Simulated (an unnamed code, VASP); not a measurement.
# Cross-check of MoS2 between VASP and the unnamed code

Aim: how closely do two programs agree when they are given the same cell, functional and k mesh? The cell is taken from a series of runs on this material, whose earlier steps may have relaxed, scaled, displaced or heated it; both programs get it as it stands.

Main program and level: unnamed code; plane waves, with VASP 6.6.1 beside it; PBE.

## Step 1: Set-up

The structure is hexagonal, space group P6_3/mmc (No. 194). Conventional cell: a = 3.169 Å, b = 3.169 Å, c = 12.078 Å, α = 90.00°, β = 90.00°, γ = 120.00°. Mo has 6 S at 2.40 Å nearest. S has 3 Mo at 2.40 Å nearest. Farther neighbours and most contacts between anions are not listed.

As a file:

```
Mo S
1.0
     3.16900    0.00000    0.00000
    -1.58450    2.74443    0.00000
     0.00000    0.00000   12.07752
Mo S
2 4
Direct
  0.33333 0.66667 0.25000
  0.66667 0.33333 0.75000
  0.33333 0.66667 0.62092
  0.66667 0.33333 0.12092
  0.33333 0.66667 0.87908
  0.66667 0.33333 0.37908
```

## Step 2: VASP: G0W0 gap, PBE

Quasiparticle shifts depend on high empty states and on the cores, so they are the hardest test of two PAW sets.

Lines of VASP's logs that name or quote its potential files are left out.

The run reads the wave functions of an earlier VASP run, which isn't shown here.

File INCAR:

```
SYSTEM = MoS2
PREC = Accurate
ENCUT = 370
ISMEAR = 0
SIGMA = 0.01
LREAL = .FALSE.
GGA = PE
NBANDS = 432
LASPH = .TRUE.
ALGO = EVGW0
NELMGW = 1
ENCUTGW = 140
NOMEGA = 64
PRECFOCK = Fast
NBANDSGW = 40
LWAVE = .FALSE.
LCHARG = .FALSE.
```

File POSCAR:

```
MoS2
1.0
    3.1690000000      0.0000000000      0.0000000000
   -1.5845000000      2.7444345046      0.0000000000
    0.0000000000      0.0000000000     12.0775200000
Mo S
2 4
Direct
    0.3333333333      0.6666666667      0.2500000000
    0.6666666667      0.3333333333      0.7500000000
    0.3333333333      0.6666666667      0.6209224763
    0.6666666667      0.3333333333      0.1209224763
    0.3333333333      0.6666666667      0.8790775237
    0.6666666667      0.3333333333      0.3790775237
```

File KPOINTS:

```
Automatic mesh
0
Gamma
6 6 2
0 0 0
```

PAW data sets: Mo_sv_GW and S_GW (PBE family, release 64).

Launch:

```sh
mpirun -np 8 vasp_std
```

Numbers of over 12 decimals in the logs are rounded to 6 here.

The program printed:

```text
[banner, memory and clock lines left out]
running    8 mpi-ranks, on    1 nodes
 distrk:  each k-point on    8 cores,    1 groups
 distr:  one band on    1 cores,    8 groups

 POSCAR found type information on POSCAR MoS
 POSCAR found :  2 types and       6 ions
|                                                                             |
|           W    W    AA    RRRRR   N    N  II  N    N   GGGG   !!!           |
|           W    W   A  A   R    R  NN   N  II  NN   N  G    G  !!!           |
|           W    W  A    A  R    R  N N  N  II  N N  N  G       !!!           |
|           W WW W  AAAAAA  RRRRR   N  N N  II  N  N N  G  GGG   !            |
|           WW  WW  A    A  R   R   N   NN  II  N   NN  G    G                |
|           W    W  A    A  R    R  N    N  II  N    N   GGGG   !!!           |
|                                                                             |
|     For optimal performance we recommend to set                             |
|       NCORE = 2 up to number-of-cores-per-socket                            |
|     NCORE specifies how many cores store one orbital (NPAR=cpu/NCORE).      |
|     This setting can greatly improve the performance of VASP for DFT.       |
|     The default, NCORE=1 might be grossly inefficient on modern             |
|     multi-core architectures or massively parallel machines. Do your [...]  |
|     Unfortunately you need to use the default for GW and RPA                |
|     calculations (for HF NCORE is supported but not extensively tested      |
|     yet).                                                                   |
|                                                                             |

|                                                                             |
|           W    W    AA    RRRRR   N    N  II  N    N   GGGG   !!!           |
|           W    W   A  A   R    R  NN   N  II  NN   N  G    G  !!!           |
|           W    W  A    A  R    R  N N  N  II  N N  N  G       !!!           |
|           W WW W  AAAAAA  RRRRR   N  N N  II  N  N N  G  GGG   !            |
|           WW  WW  A    A  R   R   N   NN  II  N   NN  G    G                |
|           W    W  A    A  R    R  N    N  II  N    N   GGGG   !!!           |
|                                                                             |
|     The default for ENCUTGWSOFT is different in this version of VASP.       |
|     please manually set ENCUTGWSOFT =140 in the INCAR file.                 |
|                                                                             |

 LDA part: xc-table for (Slater+PW92), standard interpolation
 found WAVECAR, reading the header
 POSCAR, INCAR and KPOINTS ok, starting setup
 FFT: planning ... GRIDC
 FFT: planning ... GRID_SOFT
 FFT: planning ... GRID
 reading WAVECAR
 the WAVECAR file was read successfully
 initial charge from wavefunction

 The Fermi energy was updated, please check that it is located mid-gap
 values below the HOMO (VB) or above the LUMO (CB) will cause erroneous energies
 E-fermi :   8.2136

 calculate exact exchange contribution
 the WAVEDER file was read successfully
|                                                                             |
|           W    W    AA    RRRRR   N    N  II  N    N   GGGG   !!!           |
|           W    W   A  A   R    R  NN   N  II  NN   N  G    G  !!!           |
|           W    W  A    A  R    R  N N  N  II  N N  N  G       !!!           |
|           W WW W  AAAAAA  RRRRR   N  N N  II  N  N N  G  GGG   !            |
|           WW  WW  A    A  R   R   N   NN  II  N   NN  G    G                |
|           W    W  A    A  R    R  N    N  II  N    N   GGGG   !!!           |
|                                                                             |
|     Automatic setting of frequency mesh for GW failed. Frequency mesh       |
|     properly not suitable for determining QP energies. Consider             |
|     increasing number of kpoints.                                           |
|                                                                             |

energies w=
    0.000    0.000    0.692    0.000    1.382    0.000    2.069    0.000
    2.751    0.000    3.427    0.000    4.097    0.000    4.758    0.000
    5.411    0.000    6.055    0.000    6.690    0.000    7.317    0.000
    7.934    0.000    8.543    0.000    9.145    0.000    9.740    0.000
   10.328    0.000   10.911    0.000   11.491    0.000   12.067    0.000
   12.641    0.000   13.214    0.000   13.788    0.000   14.365    0.000
   14.944    0.000   15.529    0.000   16.120    0.000   16.721    0.000
   17.331    0.000   17.954    0.000   18.592    0.000   19.247    0.000
   19.921    0.000   20.620    0.000   21.344    0.000   22.099    0.000
   22.888    0.000   23.716    0.000   24.589    0.000   25.514    0.000
   26.498    0.000   27.549    0.000   28.678    0.000   29.898    0.000
   31.223    0.000   32.671    0.000   34.263    0.000   36.025    0.000
   37.992    0.000   40.205    0.000   42.718    0.000   45.599    0.000
   48.941    0.000   52.865    0.000   57.545    0.000   63.220    0.000
   70.247    0.000   79.170    0.000   90.868    0.000  106.853    0.000
  129.977    0.000  166.317    0.000  231.571    0.000  382.524    0.000
 responsefunction array rank=     416
 LDA part: xc-table for (Slater+PW92), standard interpolation

 allocating   8 responsefunctions rank=   416
 shmem allocating  64 responsefunctions rank=   416
 response function shared by NCSHMEM nodes    1
 Doing            8  frequencies on each core in blocks of           64
NQ=   1    0.0000    0.0000    0.0000,
|.........|.........|.........|.........|.........|.........|.........|.........
 performed       2003000 updates of chi_q(r,r)
 total number of BLAS operations       1997.64 Gflops
NQ=   2    0.1667    0.0000    0.0000,
|.........|.........|.........|.........|.........|.........|.........|.........
 performed       5596000 updates of chi_q(r,r)
 total number of BLAS operations       6259.00 Gflops
NQ=   3    0.3333   -0.0000    0.0000,
|.........|.........|.........|.........|.........|.........|.........|.........
 performed       9189000 updates of chi_q(r,r)
 total number of BLAS operations      10699.31 Gflops
NQ=   4    0.5000   -0.0000    0.0000,
|.........|.........|.........|.........|.........|.........|.........|.........
 performed      11884000 updates of chi_q(r,r)
 total number of BLAS operations      14183.62 Gflops
NQ=   5    0.1667    0.1667    0.0000,
|.........|.........|.........|.........|.........|.........|.........|.........
 performed      15477000 updates of chi_q(r,r)
 total number of BLAS operations      18760.54 Gflops
NQ=   6    0.3333    0.1667    0.0000,
|.........|.........|.........|.........|.........|.........|.........|.........
 performed      19485000 updates of chi_q(r,r)
 total number of BLAS operations      23891.27 Gflops
NQ=   7    0.3333    0.3333    0.0000,
|.........|.........|.........|.........|.........|.........|.........|.........
 performed      21834000 updates of chi_q(r,r)
 total number of BLAS operations      27066.32 Gflops
NQ=   8    0.0000    0.0000    0.5000,
|.........|.........|.........|.........|.........|.........|.........|.........
 performed      23837000 updates of chi_q(r,r)
 total number of BLAS operations      29143.96 Gflops
NQ=   9    0.1667    0.0000    0.5000,
|.........|.........|.........|.........|.........|.........|.........|.........
 performed      27430000 updates of chi_q(r,r)
 total number of BLAS operations      33472.00 Gflops
NQ=  10    0.3333   -0.0000    0.5000,
|.........|.........|.........|.........|.........|.........|.........|.........
 performed      31023000 updates of chi_q(r,r)
 total number of BLAS operations      37980.35 Gflops
NQ=  11    0.5000   -0.0000    0.5000,
|.........|.........|.........|.........|.........|.........|.........|.........
 performed      33718000 updates of chi_q(r,r)
 total number of BLAS operations      41569.46 Gflops
NQ=  12    0.1667    0.1667    0.5000,
|.........|.........|.........|.........|.........|.........|.........|.........
 performed      37311000 updates of chi_q(r,r)
 total number of BLAS operations      46077.81 Gflops
NQ=  13    0.3333    0.1667    0.5000,
|.........|.........|.........|.........|.........|.........|.........|.........
 performed      41319000 updates of chi_q(r,r)
 total number of BLAS operations      51106.44 Gflops
NQ=  14    0.3333    0.3333    0.5000,
|.........|.........|.........|.........|.........|.........|.........|.........
 performed      43668000 updates of chi_q(r,r)
 total number of BLAS operations      54328.00 Gflops
 resolving degeneracies of screened two electron integrals

 calculate QP shifts <psi_nk| G(iteration)W_0 |psi_nk>: iteration 1
 entering main loop
```

Hardware: 8 MPI ranks of Intel Xeon Platinum 8488C (Sapphire Rapids), shared host.

Parts of OUTCAR (step 2):

```text
ion  position               nearest neighbor table
   1  0.333  0.667  0.250-   4 2.40   6 2.40   4 2.40   6 2.40   4 2.40   6 2.40
   2  0.667  0.333  0.750-   3 2.40   5 2.40   3 2.40   5 2.40   3 2.40   5 2.40
   3  0.333  0.667  0.621-   2 2.40   2 2.40   2 2.40
   4  0.667  0.333  0.121-   1 2.40   1 2.40   1 2.40
   5  0.333  0.667  0.879-   2 2.40   2 2.40   2 2.40
   6  0.667  0.333  0.379-   1 2.40   1 2.40   1 2.40

  LATTYP: Found a hexagonal cell.
 ALAT       =     3.1690000000
 C/A-ratio  =     3.8111454718

 Subroutine GETGRP returns: Found 24 space group operations
 (whereof 12 operations were pure point group operations)

The static configuration has the point symmetry D_3d.
 The point group associated with its full space group is D_6h.

 Found     14 irreducible k-points:

   k-points           NKPTS =     14   k-points in BZ     NKDIM =     72   number of bands    NBANDS=    432

   dimension x,y,z NGX =    20 NGY =   20 NGZ =   80
   dimension x,y,z NGXF=    40 NGYF=   40 NGZF=  160

   ENCUT  =  370.0 eV  27.19 Ry    5.21 a.u.   4.97  4.97 18.94*2*pi/ulx,y,z

   NELECT =      52.0000    total number of electrons

  energy-cutoff  :      370.00
  volume of cell :      105.04
      direct lattice vectors                 reciprocal lattice vectors
     3.169000000  0.000000000  0.000000000     0.315556958  0.182186895  0.000000000
    -1.584500000  2.744434505  0.000000000     0.000000000  0.364373789  0.000000000
     0.000000000  0.000000000 12.077520000     0.000000000  0.000000000  0.082798455

 k-points in reciprocal lattice and weights: Automatic mesh
   0.00000000  0.00000000  0.00000000       0.014
   0.16666667  0.00000000  0.00000000       0.083
   0.33333333 -0.00000000  0.00000000       0.083
   0.50000000 -0.00000000  0.00000000       0.042
   0.16666667  0.16666667  0.00000000       0.083
   0.33333333  0.16666667  0.00000000       0.167
   0.33333333  0.33333333  0.00000000       0.028
   0.00000000  0.00000000  0.50000000       0.014
   0.16666667  0.00000000  0.50000000       0.083
[...]
0.33333333  0.16666667  0.50000000       0.167
   0.33333333  0.33333333  0.50000000       0.028

 E-fermi :   8.2136

 QP shifts <psi_nk| G(iteration)W_0 |psi_nk>: iteration 1
 for sc-GW calculations column KS-energies equals QP-energies in previous step
 and V_xc(KS)=  KS-energies - (<T + V_ion + V_H > + <T+V_H+V_ion>^1  + <V_x>^1)
 k-point   1 :       0.0000    0.0000    0.0000
  band No.  KS-energies  QP-energies   sigma(KS)   V_xc(KS)     V^pw_x(r,r')   Z            occupation Imag(sigma)
    ...
     23       5.5715       5.3959     -16.3190     -16.0837     -17.7126       0.7462       2.0000       0.1858
     24       6.5870       6.4766     -15.5379     -15.3897     -16.4829       0.7449       2.0000       0.1634
     25       6.7288       6.2722     -14.4864     -13.8822     -16.1868       0.7558       2.0000       0.1817
     26       7.8254       7.7590     -16.3991     -16.3099     -16.8084       0.7450       2.0000       0.0988
     27       9.8152      10.2468     -15.0748     -15.6514     -10.9221       0.7485       0.0000      -0.2154
     28       9.8152      10.2468     -15.0748     -15.6514     -10.9221       0.7485       0.0000      -0.2154
     29       9.8488      10.2680     -14.9600     -15.5205     -10.7805       0.7479       0.0000      -0.2180
     30       9.8488      10.2680     -14.9600     -15.5205     -10.7805       0.7479       0.0000      -0.2180
    ...

 k-point   2 :       0.1667    0.0000    0.0000
  band No.  KS-energies  QP-energies   sigma(KS)   V_xc(KS)     V^pw_x(r,r')   Z            occupation Imag(sigma)
    ...
     23       5.6595       5.2402     -14.4972     -13.9389     -16.3338       0.7509       2.0000       0.2088
     24       6.5520       6.4576     -15.8162     -15.6890     -16.8221       0.7426       2.0000       0.1650
     25       6.6455       6.2056     -14.4611     -13.8769     -16.1690       0.7530       2.0000       0.1813
     26       6.9672       6.8602     -15.8738     -15.7305     -16.6836       0.7463       2.0000       0.1383
     27       9.2454       9.5955     -14.8133     -15.2815     -10.8499       0.7477       0.0000      -0.2046
     28       9.5557       9.9295     -15.1226     -15.6264     -11.1698       0.7419       0.0000      -0.2174
     29       9.5922      10.0667     -15.2963     -15.9268     -10.9839       0.7527       0.0000      -0.2129
     30       9.8333      10.2221     -15.3619     -15.8874     -11.2284       0.7398       0.0000      -0.2412
    ...

 k-point   3 :       0.3333   -0.0000    0.0000
  band No.  KS-energies  QP-energies   sigma(KS)   V_xc(KS)     V^pw_x(r,r')   Z            occupation Imag(sigma)
    ...
     23       5.7292       5.2976     -14.6285     -14.0475     -16.6753       0.7428       2.0000       0.2275
     24       5.7516       5.4485     -15.4032     -14.9975     -17.1678       0.7470       2.0000       0.2074
     25       5.9001       5.7310     -15.1106     -14.8845     -16.3536       0.7479       2.0000       0.1958
     26       6.2028       6.0665     -15.5628     -15.3799     -16.7337       0.7455       2.0000       0.1800
     27       9.1227       9.5584     -15.5960     -16.1811     -11.4561       0.7446       0.0000      -0.2128
     28       9.1953       9.6896     -16.3068     -16.9754     -12.1692       0.7392       0.0000      -0.2152
     29       9.3903       9.8826     -16.4062     -17.0741     -12.1953       0.7371       0.0000      -0.2274
     30       9.8892      10.3541     -16.1844     -16.8160     -11.7555       0.7361       0.0000      -0.2668
    ...

 k-point   4 :       0.5000   -0.0000    0.0000
  band No.  KS-energies  QP-energies   sigma(KS)   V_xc(KS)     V^pw_x(r,r')   Z            occupation Imag(sigma)
    ...
     23       5.9402       5.5340     -14.5921     -14.0505     -16.4064       0.7501       2.0000       0.2001
     24       6.1905       5.8097     -14.8470     -14.3400     -16.5443       0.7511       2.0000       0.1869
     25       6.2970       5.9925     -14.3579     -13.9561     -15.5725       0.7579       2.0000       0.1686
     26       6.4649       6.2579     -15.0787     -14.8035     -16.1814       0.7521       2.0000       0.1621
     27       9.3137       9.9206     -17.5579     -18.3872     -13.1020       0.7318       0.0000      -0.2386
     28       9.3709       9.9735     -17.5368     -18.3607     -13.0482       0.7314       0.0000      -0.2435
     29       9.7146      10.2509     -16.8659     -17.5992     -12.2476       0.7313       0.0000      -0.2733
     30       9.9997      10.5534     -17.2892     -18.0494     -12.5188       0.7284       0.0000      -0.3002
    ...

[... 4 further parts left out ...]
```

This run has no spin polarisation, so a moment on Mo, if there is one, isn't seen.

## A fault in the set-up: too few frequencies

The log of VASP's run of step 2 flags a fault:

```text
 -----------------------------------------------------------------------------
|                                                                             |
|           W    W    AA    RRRRR   N    N  II  N    N   GGGG   !!!           |
|           W    W   A  A   R    R  NN   N  II  NN   N  G    G  !!!           |
|           W    W  A    A  R    R  N N  N  II  N N  N  G       !!!           |
|           W WW W  AAAAAA  RRRRR   N  N N  II  N  N N  G  GGG   !            |
|           WW  WW  A    A  R   R   N   NN  II  N   NN  G    G                |
|           W    W  A    A  R    R  N    N  II  N    N   GGGG   !!!           |
|                                                                             |
|     Automatic setting of frequency mesh for GW failed. Frequency mesh       |
|     properly not suitable for determining QP energies. Consider             |
|     increasing number of kpoints.                                           |
|                                                                             |
 -----------------------------------------------------------------------------
```

The input set NOMEGA = 64 and nothing else about the grid, which reaches 383 eV with a spacing of 0.59 eV near 10 eV. Its first step, 0.69 eV, is too large beside a starting gap of 0.78 eV. The warning suggests more k points, but the grid itself can be refined on the same mesh. A coarse grid also brings a wide broadening, because the default CSHIFT goes as OMEGAMAX/NOMEGA, and that shifts the quasiparticle levels.

The rerun takes more frequencies, sets the end of the grid's dense part (OMEGAMAX), and fixes CSHIFT so that grid and broadening can be tested one at a time. After a fresh ground state and empty bands, the GW step runs with these changes:

```diff
-NOMEGA = 64
+NOMEGA = 384
+MAXMEM = 1400
+OMEGAMAX = 30
+CSHIFT = 0.2
```

MAXMEM only caps each rank's memory. Started by `mpirun -np 16 vasp_std`, it gives these band edges in OUTCAR:

```text
 k-point   1 :       0.0000    0.0000    0.0000
  band No.  KS-energies  QP-energies   sigma(KS)   V_xc(KS)     V^pw_x(r,r')   Z            occupation Imag(sigma)
    ...
     26       7.8254       7.7763     -16.3763     -16.3099     -16.8084       0.7389       2.0000       0.0159
    ...
 k-point   5 :       0.1667    0.1667    0.0000
  band No.  KS-energies  QP-energies   sigma(KS)   V_xc(KS)     V^pw_x(r,r')   Z            occupation Imag(sigma)
    ...
     27       8.6018       8.8936     -14.6989     -15.0889     -10.8875       0.7482       0.0000      -0.0371
```

All runs of the test:

| run | NOMEGA | OMEGAMAX (eV) | CSHIFT (eV) | spacing near 10 eV (eV) | grid warning | gap (eV) |
| --- | --- | --- | --- | --- | --- | --- |
| first run | 64 | default | default | 0.59 | yes | 1.193 |
| the same again | 64 | default | default | 0.59 | yes | 1.193 |
| test | 192 | 30 | 0.4 | 0.31 | no | 1.129 |
| test | 192 | 30 | 0.2 | 0.31 | no | 1.118 |
| rerun | 384 | 30 | 0.2 | 0.15 | no | 1.117 |

Doubling the grid from 192 to 384 points moves the gap by under 1 meV, and the warning is gone. Halving the broadening from 0.4 to 0.2 eV moves it by 11 meV. That leaves about 0.02 eV of doubt from the frequency integration. The first run was on 8 MPI ranks of Intel Xeon Platinum 8488C (Sapphire Rapids), shared host. The new runs used another build of VASP 6.6.1, on 16 MPI ranks of AMD EPYC (Zen 4) in a virtual machine, shared host.

The quasiparticle gap on this mesh is 1.12 eV, not 1.19 eV: the first grid put it 0.08 eV (7 %) too high. The smallest direct gap goes from 2.12 to 2.05 eV. Any other number that rests on VASP's first quasiparticle levels is still that of the coarse grid. Convergence in the bands, the response cutoff and the k mesh is a separate matter, which this test doesn't settle.

(Continued in part 2 of 2.)

[Lines on the potential files, build, host, timing and source positions are cut from VASP's logs without a mark.]

[Logs are printed without paths, hosts, clocks, repeated set-up lines and the standing remarks that a program may print on its own settings, such as how far it seeks lower states.]

[Hosts, paths, dates, database ids (printed as entryN), source tags and the programs' standing remarks are cut or masked in the printed files.]

[VASP runs that did not converge can be left out without a line of their own.]
